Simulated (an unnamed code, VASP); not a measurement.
# MoS2: VASP beside the unnamed code, part 2 of 3

Aim: how closely do two programs agree when they are given the same cell, functional and k mesh? The cell is taken from a series of runs on this material, whose earlier steps may have relaxed, scaled, displaced or heated it; both programs get it as it stands.

VASP 6.6.1 and the unnamed code.

So far: Starting point; VASP: zone-centre phonons, PBEsol, pair 1.

## Step 3: unnamed code: zone-centre phonons, PBEsol, pair 1

Level of this step: the unnamed code beside VASP: Kohn-Sham DFT, plane waves, PBEsol (unnamed code).

The unnamed code runs on its PAW soft_1 files.

The same cell, functional and mesh now go to the unnamed code, which takes its cutoff from its data sets.

Input file input.yaml:

```yaml
crystal:
  lattice:
    - [3.1406000642, 0.0, 0.0]
    - [-1.5703000321, 2.8558314107, 0.0]
    - [0.0, 0.0, 30.0]
  atoms:
    - { symbol: Mo, position: [0.3349474004, 0.6698948007, 0.3333333333] }
    - { symbol: S, position: [0.6658596332, 0.3317192663, 0.384391374] }
    - { symbol: S, position: [0.6658596332, 0.3317192663, 0.2822752926] }
  periodic: [true, true, false]
kpoints:
  mp_grid: { grid: [12, 12, 1] }
hamiltonian:
  xc: pbesol
  pseudopotentials: { kind: paw, paw: { folder: soft_1 }, xc_functional: pbe }
scf:
  occupations: { method: fixed }
output:
  eigenvalues: true
phonons:
  method: dfpt
```

Run with:

```sh
$ dft run input.yaml --threads 4 --pin off --max-ram 16384MiB --backend cpu --events-out ev --progress --plain --runs-dir out
```

Numbers of over 12 decimals in the logs are rounded to 6 here.

What it wrote:

```text
zone centre: on kpoints.mp_grid the ground state, and the responses unless they are solved on pairs of k-points, stand on 43 of the mesh's 144 k-points, reduced under 2 symmetry operations, with k and −k counted as one. Each operation leaves every solved displacement unchanged or reverses it
Engine: dft, x86_64-unknown-linux-gnu
Pseudopotentials: kind: paw
Pseudopotential: Mo, paw, valence charge 14, recommended cutoff 420 eV (normal), soft_1/Mo.paw
Pseudopotential: S, paw, valence charge 6, recommended cutoff 420 eV (normal), soft_1/S.paw
Functional definition: PBEsol
  exchange = pbesol_x
  correlation = pbesol_c
Crystal: 3 atoms, lattice volume = 269.071 Å³
Basis set: ecut = 420 eV, 5281 PW (Γ), exchange–correlation on 48×48×432 points (8 copies of the dense FFT grid, shifted against one another)
Bands: 17, of which v1, the nominal top of the filled ones, is band 13 counted from 1 (12 counted from 0)
Symmetry: 4 space group operations
k-points: 43 of 144 (irreducible under 2 space group operations, time reversal used)
Non-local potential: Mo, projectors of the file, l = 0: 3, l = 1: 2, l = 2: 2, l = 3: 1
Non-local potential: S, projectors of the file, l = 0: 2, l = 1: 2, l = 2: 1
PAW form: soft (Blöchl's): semilocal exchange-correlation on the pseudo side does not see the compensation charge
PAW frozen core: Mo, regenerated for the run's functional, and the local potential with it (the file was generated under x = pbe(κ = 0.804, μ = 0.219515), c = pbe(β = 0.066725))
PAW frozen core: S, regenerated for the run's functional, and the local potential with it (the file was generated under x = pbe(κ = 0.804, μ = 0.219515), c = pbe(β = 0.066725))
PAW one-centre angular grid: Mo, 590 points (default); XC on 64 Gauss nodes
PAW one-centre angular grid: S, 110 points (default); XC on 64 Gauss nodes
Initial density: superposition of atomic densities (neutral atoms: chi_scale 0, normalization atom)
Initial wavefunctions: pseudopotential atomic-orbital guess
Functional: x = pbesol(κ = 0.804, μ = 0.123457), c = pbesol(β = 0.046)
SCF iter   1: F=—  HF=-6671.617966 eV  |F-HF|=—  |Δ(HF+E_count)|=         —  Δρ=3.97e-2  dr2=6.54e0  ethr=3.10e-3  ⟨swp⟩=7.7  Hψ=5278  notcnv=0  defer=70
preconditioner: auto → none  [insulator: Δε(μ)=1.507 eV  Ē_g=8.866 eV  n_scr=16 (ndim 8)  ℏωp=9.6 eV  f_vac=0.761  ε∞_Penn≈2.2]
SCF iter   2: F=—  HF=-6673.108226 eV  |F-HF|=—  |Δ(HF+E_count)|=    1.49e0  Δρ=5.65e-2  dr2=2.34e1  ethr=3.10e-3  ⟨swp⟩=6.0  Hψ=3082  notcnv=0  defer=69  recentre
SCF iter   3: F=—  HF=-6670.393203 eV  |F-HF|=—  |Δ(HF+E_count)|=    2.72e0  Δρ=1.95e-2  dr2=1.56e0  ethr=3.10e-3  ⟨swp⟩=6.0  Hψ=2724  notcnv=0  defer=75
SCF iter   4: F=—  HF=-6670.096961 eV  |F-HF|=—  |Δ(HF+E_count)|=   2.96e-1  Δρ=5.06e-3  dr2=3.23e-2  ethr=3.10e-3  ⟨swp⟩=4.0  Hψ=2010  notcnv=0  defer=74
SCF iter   5: F=—  HF=-6670.090140 eV  |F-HF|=—  |Δ(HF+E_count)|=   6.82e-3  Δρ=7.50e-4  dr2=2.20e-3  ethr=1.24e-4  ⟨swp⟩=3.6  Hψ=1736  notcnv=0  defer=85
SCF iter   6: F=—  HF=-6670.089662 eV  |F-HF|=—  |Δ(HF+E_count)|=   4.77e-4  Δρ=1.35e-4  dr2=4.23e-5  ethr=8.45e-6  ⟨swp⟩=4.1  Hψ=1818  notcnv=0  defer=86
SCF iter   7: F=—  HF=-6670.089656 eV  |F-HF|=—  |Δ(HF+E_count)|=   6.60e-6  Δρ=2.93e-5  dr2=1.17e-6  ethr=1.63e-7  ⟨swp⟩=3.7  Hψ=1671  notcnv=0  defer=85
SCF iter   8: F=—  HF=-6670.089648 eV  |F-HF|=—  |Δ(HF+E_count)|=   7.68e-6  Δρ=5.92e-6  dr2=4.55e-8  ethr=4.51e-9  ⟨swp⟩=3.4  Hψ=1672  notcnv=0  defer=85
SCF iter   9: F=—  HF=-6670.089648 eV  |F-HF|=—  |Δ(HF+E_count)|=   1.76e-8  Δρ=1.84e-6  dr2=1.20e-8  ethr=1.75e-10  ⟨swp⟩=3.6  Hψ=1696  notcnv=0  defer=85
SCF iter  10: F=-6670.089648 eV  HF=-6670.089648 eV  |F-HF|=1.06e-10  |Δ(HF+E_count)|=  1.69e-10  Δρ=1.75e-7  dr2=9.55e-11  ethr=1.00e-12  ⟨swp⟩=21.7  Hψ=10681  notcnv=0
SCF 1 converged in 10 iterations: F = -6670.089648 eV  dr2 = 9.55e-11
  greatest PAW one-centre occupation: 0.999 electrons in one spin orbital (limit 2), on the Mo atom at site 0 (counted from 0), in its partial waves of l = 0
DFPT response loops at Γ: preconditioner auto → none (the input reference at scf.mixing.eps_inf says where Resta's filter doesn't serve); β = 0.50; Broyden in place of MSR1
SCF converged after 10 iterations
Free energy (F): -6670.089648 eV
Harris-Foulkes:  -6670.089648 eV  (|F-HF|=1.06e-10)
Internal energy: -6670.089648 eV  (E = F + TS)
E sigma→0 (E₀):  -6670.089648 eV
Fermi energy:    -5.854147 eV
--- Per-component energies (eV) ---
  E_band       = -577.848017
  E_kinetic    = 632.346084
  E_local      = -43343.947882  (includes V_loc(G=0)·N_el)
  E_nonlocal   = 219.007038
  E_hartree    = 21239.148893
  E_xc         = -350.885091
  E_vxc        = -383.897592  (∫ρ·V_xc dr)
  E_paw        = -4338.488963  (= ΣΔE_a)
  E_vpaw       = -179.653995  (= ΣTr[D̂ρ^β])
  E_aug_tail   = 0.000043  (compensation charges beyond the density's cutoff)
  E_ewald      = 19272.397031
  E_core_change = 0.333199  (= ΣΔE_core)
  E_smearing   = -0.000000  (= −TS)
  E_closure    = 0.000000  (closes the sum)
  Σ components = -6670.089648   (vs F -6670.089648, Δ=0.00e0)
--- Band table (eV; the first three rows and the last of 43) ---
  k-point 0: bands = [... 9 lower, -7.8718, -7.5735, -7.5159, -5.8541, -3.4667, -3.2145, -3.1870, -2.7809]
  k-point 1: bands = [... 9 lower, -8.3694, -7.6519, -7.2208, -5.9430, -3.5533, -3.4552, -3.0226, -2.8913]
  k-point 2: bands = [... 9 lower, -8.1687, -7.9781, -7.0820, -6.2720, -3.7859, -3.5330, -3.1621, -2.6300]
  k-point 42: bands = [... 9 lower, -9.2683, -8.8307, -7.4686, -6.7392, -3.8231, -3.0953, -2.9907, -1.4430]
--- Phonons (Γ-DFPT): 6 representative perturbations + reference, on 43 of 144 k-points (Σ response iterations 27) ---
  k mesh reduced under 2 symmetry operations, with k and −k counted as one. Each operation leaves every solved displacement unchanged or reverses it
  ASR residual: 1.547e-4 → 0.000e0 eV/Å²; symmetrization residual: 6.407e-6 eV/Å²
  ASR residual per site (eV/Å²): 1.55e-4 7.34e-5 7.34e-5
  Γ frequencies (cm⁻¹): 0.00 0.00 0.00 273.56 282.07 365.17 379.64 405.04 459.99
  non-analytic LO–TO correction: not included (Born effective charges unavailable; polar crystals: no LO–TO splitting at Γ)
```

It took 27 s on 4 threads of Intel Xeon Platinum 8488C (Sapphire Rapids), shared host; peak memory 1.1 GiB.

## Step 4: Comparison

Known differences besides the potentials themselves: fixed occupations in the unnamed code, narrow Gaussian smearing in VASP; the unnamed code cuts the interaction across the vacuum, VASP repeats the sheet with a dipole correction (LDIPOL); the cutoff is 420 eV in the unnamed code and 500 eV in VASP; the unnamed code makes its cores anew for this functional, VASP keeps those of its PBE data sets. Total energies have different zeros and are not compared.

The two programs side by side:

```csv
quantity,unnamed code,VASP,difference
frequency 1 of the sorted lists (cm⁻¹),0.0,-217.6,+217.6
```

That frequency is where the two lists differ most. Here are all the zone-centre modes by rising frequency (cm⁻¹; imaginary ones negative). Three are rigid translations and should lie at zero:

| program | modes |
| --- | --- |
| unnamed code | 0.0, 0.0, 0.0, 273.6, 282.1, 365.2, 379.6, 405.0, 460.0 |
| VASP | -217.6, -0.1, -0.1, 273.9, 282.0, 365.1, 379.4, 404.7, 482.3 |

Not compared: the zone-centre modes one by one (VASP has an acoustic mode far from zero). Where the cell holds vacuum, a pressure given here is an average over it and none of the material.

## Step 5: unnamed code: zone-centre phonons, PBEsol, pair 2

Second derivatives magnify differences that forces hide, and they need a tight electronic threshold.

The cell is taken from a series of runs on this material, whose earlier steps may have relaxed, scaled, displaced or heated it; both programs get it as it stands.

input.yaml, the sections that differ from step 3:

```yaml
crystal:
  lattice:
    - [3.2348180661, 0.0, 0.0]
    - [-1.617409033, 2.8014346219, 0.0]
    - [0.0, 0.0, 30.0]
  atoms:
    - { symbol: Mo, position: [0.3333333333, 0.6666666667, 0.3333333333] }
    - { symbol: S, position: [0.6666666667, 0.3333333333, 0.3842411196] }
    - { symbol: S, position: [0.6666666667, 0.3333333333, 0.2824255471] }
  periodic: [true, true, false]
# kpoints, hamiltonian, scf, output, phonons: as in step 3
```

What it wrote:

```text
[...]
Crystal: 3 atoms, lattice volume = 271.864 Å³
Basis set: ecut = 420 eV, 5417 PW (Γ), exchange–correlation on 48×48×432 points (8 copies of the dense FFT grid, shifted against one another)
Bands: 17, of which v1, the nominal top of the filled ones, is band 13 counted from 1 (12 counted from 0)
Symmetry: 12 space group operations
k-points: 43 of 144 (irreducible under 2 space group operations, time reversal used)
[...]
k-point 2: bands = [... 9 lower, -8.4652, -8.2442, -7.0181, -6.1846, -3.6548, -3.5666, -3.4331, -2.7870]
  k-point 42: bands = [... 9 lower, -9.1644, -8.9567, -7.5253, -6.6379, -3.9824, -3.3679, -2.9108, -1.5257]
[...]
ASR residual: 1.525e-4 → 0.000e0 eV/Å²; symmetrization residual: 6.886e-6 eV/Å²
  ASR residual per site (eV/Å²): 1.52e-4 1.28e-4 1.28e-4
  Γ frequencies (cm⁻¹): 0.00 0.00 0.00 276.64 276.64 370.88 370.88 402.23 457.62
[...]
[key lines of the parts left out:]
SCF converged after 10 iterations
Free energy (F): -6670.095337 eV
Fermi energy:    -5.812849 eV
```

Elapsed: 21 s, on 4 threads of Intel Xeon Platinum 8488C (Sapphire Rapids), shared host; peak memory 1.1 GiB.

## Step 6: VASP: zone-centre phonons, PBEsol, pair 2

The same cell, functional and mesh now go to VASP, with its own data sets.

Input file INCAR:

```
SYSTEM = MoS2
PREC = Accurate
ENCUT = 500
EDIFF = 1E-08
NELM = 120
ISMEAR = 0
SIGMA = 0.01
LREAL = .FALSE.
ALGO = Normal
GGA = PS
NBANDS = 19
LASPH = .TRUE.
LORBIT = 11
LWAVE = .FALSE.
LCHARG = .FALSE.
ISIF = 2
LDIPOL = .TRUE.
IDIPOL = 3
DIPOL = 0.5 0.5 0.333
LVHAR = .TRUE.
IBRION = 8
GGA_COMPAT = .FALSE.
EFERMI = MIDGAP
NELMDL = -8
KPAR = 2
```

Input file POSCAR:

```
MoS2
1.0
    3.2348180661      0.0000000000      0.0000000000
   -1.6174090330      2.8014346219      0.0000000000
    0.0000000000      0.0000000000     30.0000000000
Mo S
1 2
Direct
    0.3333333333      0.6666666667      0.3333333333
    0.6666666666      0.3333333334      0.3842411196
    0.6666666666      0.3333333334      0.2824255470
```

Input file KPOINTS:

```
Automatic mesh
0
Gamma
12 12 1
0 0 0
```

The projector-augmented-wave data sets are Mo_sv and S (PBE family, release 64).

Run with:

```sh
$ mpirun -np 2 vasp_std
```

What it wrote:

```text
[banner, memory and clock lines left out]
running    2 mpi-ranks, on    1 nodes
[...]
[... a notice as in an earlier step ...]

 LDA part: xc-table for (Slater+PW92), standard interpolation
 POSCAR, INCAR and KPOINTS ok, starting setup
[...]
entering main loop
       N       E                     dE             d eps       ncg     rms          rms(c)
DAV:   1     0.147836300887E+03    0.14784E+03   -0.12548E+04  1018   0.988E+02
DAV:   2    -0.110219566688E+02   -0.15886E+03   -0.15514E+03  1000   0.215E+02
DAV:   3    -0.247603215436E+02   -0.13738E+02   -0.13668E+02  1024   0.580E+01
DAV:   4    -0.249258040950E+02   -0.16548E+00   -0.16489E+00   928   0.706E+00
[...]
DAV:  28    -0.233467767835E+02   -0.48984E-07    0.61615E-10   511   0.566E-05    0.201E-05
DAV:  29    -0.233467767967E+02   -0.13143E-07    0.75137E-10   499   0.311E-05    0.790E-06
DAV:  30    -0.233467767982E+02   -0.14920E-08    0.82644E-10   469   0.142E-05
   1 F= -.23346777E+02 E0= -.23346777E+02  d E =0.000000E+00
[...]
RMM:  11    -0.929155934409E-01   -0.11265E-06   -0.24236E-08  5634   0.952E-05    0.518E-06
RMM:  12    -0.929156271993E-01   -0.33758E-07    0.47246E-08  5439   0.835E-05    0.934E-07
RMM:  13    -0.929156262160E-01    0.98330E-09    0.44536E-08  5380   0.791E-05    0.612E-07
 first order change of Fermi-energy   0.15662E-03
 force on displaced ion       2 direction 1 :  -9.364   0.000   0.000
 Linear response progress:
  Degree of freedom:   4/  4
       N       E                     dE             d eps       ncg     rms          rms(c)
RMM:   1    -0.203274532436E+00   -0.20327E+00   -0.27847E-01  1873   0.224E+00
RMM:   2    -0.149663720859E+00    0.53611E-01   -0.24537E-02  1208   0.777E-01    0.386E-01
RMM:   3    -0.145325781776E+00    0.43379E-02   -0.17694E-02  1239   0.442E-01    0.291E-01
RMM:   4    -0.144220643263E+00    0.11051E-02   -0.12131E-03  1109   0.160E-01    0.151E-01
[...]
RMM:  25    -0.144885224383E+00   -0.31605E-07    0.23627E-08  1215   0.678E-05    0.435E-07
RMM:  26    -0.144885234803E+00   -0.10420E-07   -0.46315E-08  1011   0.670E-05    0.196E-07
RMM:  27    -0.144885235188E+00   -0.38578E-09    0.69323E-08   957   0.668E-05    0.547E-08
 first order change of Fermi-energy   0.33112E+00
 force on displaced ion       2 direction 3 :   0.000  -0.000 -10.018
 Linear response finished
```

OUTCAR, selected parts (step 6):

```text
  Total       -2.6406347     -2.6406347     -0.0180510     -0.0000000      0.0000000      0.0000000
  in kB      -15.5620675    -15.5620675     -0.1063800     -0.0000000      0.0000000      0.0000000
  external PRESSURE =     -10.4101717 kB  Pullay stress =       0.0000000 kB

 POSITION                                       TOTAL-FORCE (eV/Angst)
 -----------------------------------------------------------------------------------
     -0.00000      1.86762     10.00000         0.000000      0.000000      0.000000
      1.61741      0.93381     11.52723        -0.000000     -0.000000      0.001805
      1.61741      0.93381      8.47277        -0.000000     -0.000000     -0.001805
 -----------------------------------------------------------------------------------
    total drift:                                0.000001     -0.000000      0.000004

[... 2 further parts left out ...]
```

## Step 7: Side by side

Both answers:

```
                              quantity  unnamed   VASP  difference
frequency 1 of the sorted lists (cm⁻¹)     0.0  -216.1      +216.1
```

That frequency is where the two lists differ most. Here are all the zone-centre modes by rising frequency (cm⁻¹; imaginary ones negative). Three are rigid translations and should lie at zero:

```csv
program,modes
unnamed code,"0.0, 0.0, 0.0, 276.6, 276.6, 370.9, 370.9, 402.2, 457.6"
VASP,"-216.1, 0.0, 0.0, 276.5, 276.5, 370.7, 370.7, 401.9, 479.9"
```

Not compared: the zone-centre modes one by one (VASP has an acoustic mode far from zero). Where the cell holds vacuum, a pressure given here is an average over it and none of the material.

## Rerun: the dipole correction in a response run

The input of VASP's phonon run in step 6 combines linear response (IBRION = 8) with the dipole correction (LDIPOL). VASP doesn't warn of that, but in this version the combination can spoil the modes that move atoms along the normal. The modes show it: a free slab can be moved in any direction at no cost, so three of them must be zero, yet only two lie within 10 cm⁻¹ of zero.

The rerun leaves the dipole correction out. Changes to INCAR:

```diff
-LDIPOL = .TRUE.
-IDIPOL = 3
-DIPOL = 0.5 0.5 0.333
-LVHAR = .TRUE.
-KPAR = 2
+KPAR = 4
```

KPAR shares the k points among the ranks. The runs side by side:

| run | LDIPOL |
| --- | --- |
| first run | on |
| rerun | off |
| finite displacements | on |

The modes in cm⁻¹, with imaginary ones negative and each column sorted, so that a row need not be the same vibration throughout:

| no. | first run | rerun | finite displacements | unnamed code, unchanged |
| --- | --- | --- | --- | --- |
| 1 | -216.1 | 0.0 | 0.0 | 0.0 |
| 2 | 0.0 | 0.0 | 0.0 | 0.0 |
| 3 | 0.0 | 0.0 | 0.0 | 0.0 |
| 4 | 276.5 | 276.5 | 276.5 | 276.6 |
| 5 | 276.5 | 276.5 | 276.5 | 276.6 |
| 6 | 370.7 | 370.7 | 370.7 | 370.9 |
| 7 | 370.7 | 370.7 | 370.7 | 370.9 |
| 8 | 401.9 | 401.7 | 401.7 | 402.2 |
| 9 | 479.9 | 457.5 | 457.6 | 457.6 |

Finite displacements (IBRION = 6) are an independent check, and do work with the dipole correction. Row by row, the rerun and that check differ by at most 0.1 cm⁻¹. The first run was on 2 MPI ranks of Intel Xeon 6975P-C (Granite Rapids), shared host. The new runs used another build of VASP 6.6.1, on 4 MPI ranks of AMD EPYC (Zen 4) in a virtual machine, shared host.

Other runs of this study shared this setting, and were rerun too (modes are numbered from the lowest):

| run | quantity | first | rerun |
| --- | --- | --- | --- |
| PBEsol phonon run, first cell vector 3.141 Å | mode 1 (cm⁻¹) | -217.6 | -0.1 |
|  | mode 9 (cm⁻¹) | 482.3 | 459.9 |

Row by row, the first run and the rerun differ most at no. 1 (-216.1 against 0.0 cm⁻¹) and no. 9 (479.9 against 457.5 cm⁻¹). Row by row, the rerun and the unnamed code differ by at most 0.6 cm⁻¹. The new values replace the first ones. The other numbers above are still those of the first settings.

(Continued in part 3 of 3.)

[Lines on the potential files, build, host, timing and source positions are cut from VASP's logs without a mark.]

[Logs are printed without paths, hosts, clocks, repeated set-up lines and the standing remarks that a program may print on its own settings, such as how far it seeks lower states.]

[Hosts, paths, dates, database ids (printed as entryN), source tags and the programs' standing remarks are cut or masked in the printed files.]

[VASP runs that did not converge can be left out without a line of their own.]
